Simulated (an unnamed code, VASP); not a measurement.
KTe6Br in VASP and in the unnamed code

The input INCAR:

```
PREC     = Accurate       # precision mode
ENCUT    = 600            # plane-wave cutoff, eV
EDIFF    = 1E-6           # SCF threshold, eV
ISMEAR   = 0              # smearing method
SIGMA    = 0.1            # smearing width, eV
LREAL    = False          # projectors in reciprocal space
LASPH    = True           # aspherical terms in the spheres
NELM     = 60             # most SCF steps
ALGO     = Normal         # electronic algorithm
ISIF     = 3              # what is computed and relaxed
LWAVE    = False          # write WAVECAR
LCHARG   = False          # write CHGCAR
GGA      = PE             # functional
IBRION   = 2              # ionic algorithm
NSW      = 90             # ionic steps
EDIFFG   = -0.04          # ionic threshold
```

Contents of KPOINTS:

```
Automatic mesh
0
Gamma
  3 3 4
```

POSCAR

```
KTe6Br
1.0
    6.6423065342      0.0000000000      0.0000000000
   -3.3211532671      5.7524061983      0.0000000000
    0.0000000000      0.0000000000      6.5046731422
K Te Br
1 6 1
Direct
    0.0000000000      0.0000000000      0.5000000000
    0.5000000000      0.0000000000      0.7225723864
    0.0000000000      0.5000000000      0.7225723864
    0.5000000000      0.5000000000      0.7225723864
    0.0000000000      0.5000000000      0.2774276136
    0.5000000000      0.0000000000      0.2774276136
    0.5000000000      0.5000000000      0.2774276136
    0.0000000000      0.0000000000      0.0000000000
```

Input for the unnamed code:

```yaml
crystal:
  lattice:
    - [6.6423065342, 0.0, 0.0]
    - [-3.3211532671, 5.7524061983, 0.0]
    - [0.0, 0.0, 6.5046731422]
  atoms:
    - { symbol: K, position: [0.0, 0.0, 0.5] }
    - { symbol: Te, position: [0.5, 0.0, 0.7225723864] }
    - { symbol: Te, position: [0.0, 0.5, 0.7225723864] }
    - { symbol: Te, position: [0.5, 0.5, 0.7225723864] }
    - { symbol: Te, position: [0.0, 0.5, 0.2774276136] }
    - { symbol: Te, position: [0.5, 0.0, 0.2774276136] }
    - { symbol: Te, position: [0.5, 0.5, 0.2774276136] }
    - { symbol: Br, position: [0.0, 0.0, 0.0] }
basis:
  ecutwfc: 420
kpoints:
  mp_grid: { grid: [3, 3, 4] }
hamiltonian:
  xc: pbe
scf:
  occupations: { method: gaussian, width: 0.1 }
  lower_state_search: "off"
output:
  forces: true
  stress: true
  eigenvalues: true
relax:
  adjacent_minimum: "off"
  f_tol: 0.04
  max_steps: 70
  cell: { stress_tol: 0.4 }
```

Alike in both runs: task relaxation of cell and atoms; functional PBE; k mesh 3 × 3 × 4; occupations gaussian, width 0.1 eV; no spin polarisation.

```csv
,VASP,unnamed code
version,VASP 6.6.1,unnamed code
potentials or method,"VASP PAW PBE potentials, release 64 (K_sv, Te, Br)","scalar-relativistic, plane waves, PAW"
plane-wave cutoff (eV),600,420
valence electrons in the cell,52,112
```

VASP gave:

| Quantity | Value |
| --- | --- |
| gap on the k mesh at the Fermi level, each at its own relaxed structure (eV) | none |
| relaxed volume (Å³/atom) | 30.93 |
| relaxed length of the cell vector where the two differ most in proportion (Å) | 6.137 |

Question: What did the unnamed code give for the same quantities?

Answer: gap on the k mesh at the Fermi level, each at its own relaxed structure (eV): none; relaxed volume (Å³/atom): 31.00; relaxed length of the cell vector where the two differ most in proportion (Å): 6.145.

A gap of «none» marks a metal or a gap that the smearing closes. VASP's potentials hold 52 valence electrons a cell and the unnamed code's 112, so a difference there can come from the potentials and not from the codes.

The k mesh is coarse, so the values compare programs but aren't converged. Spin-orbit coupling is off throughout.

Run times:

|  | VASP | unnamed code |
| --- | --- | --- |
| wall time | not given | 142 s |
| run on | 1 core | 1 thread |
| processor | virtual AMD Turin | Arm Neoverse N1 |
| launch command | `mpirun -np 1 vasp_std > vasp.out` | `dft run input.yaml --threads 1 --pin off --max-ram 2560MiB --backend cpu --events-out ev --progress --plain --runs-dir out` |

Each time is that of a single run on a host shared with other jobs, which can slow it. The unnamed code's time covers its whole relaxation, of 7 steps. The unnamed code was a development build. These times show the scale of the cost.

A second look at the settings:

There is a warning in the output of the VASP run above:

```
Your highest band is occupied at some k-points! Unless you are
performing a calculation for an insulator or semiconductor, without
unoccupied bands, you have included TOO FEW BANDS!! Please increase
the parameter NBANDS in file INCAR to ensure that the highest band
is unoccupied at all k-points. It is always recommended to include
a few unoccupied bands to accelerate the convergence of
molecular-dynamics runs (even for insulators or semiconductors),
since the presence of unoccupied bands improves wavefunction
prediction and helps to suppress 'band-crossings'.
```

With 31 bands the highest one wasn't always empty. A run without an empty band can't tell whether further states should be occupied, and if they should, its results are off.

The run was repeated with this line in the INCAR, all else as before:

```
NBANDS = 44
```

The warning no longer appears.

|  | first run | second run |
| --- | --- | --- |
| relaxed volume per atom (Å³) | 30.93 | 30.90 |
| relaxed length of the third cell vector (Å) | 6.137 | 6.133 |

Here the values hardly move, which could only be known by checking.

Both runs used VASP 6.6.1, the later one in a build with local bug fixes.
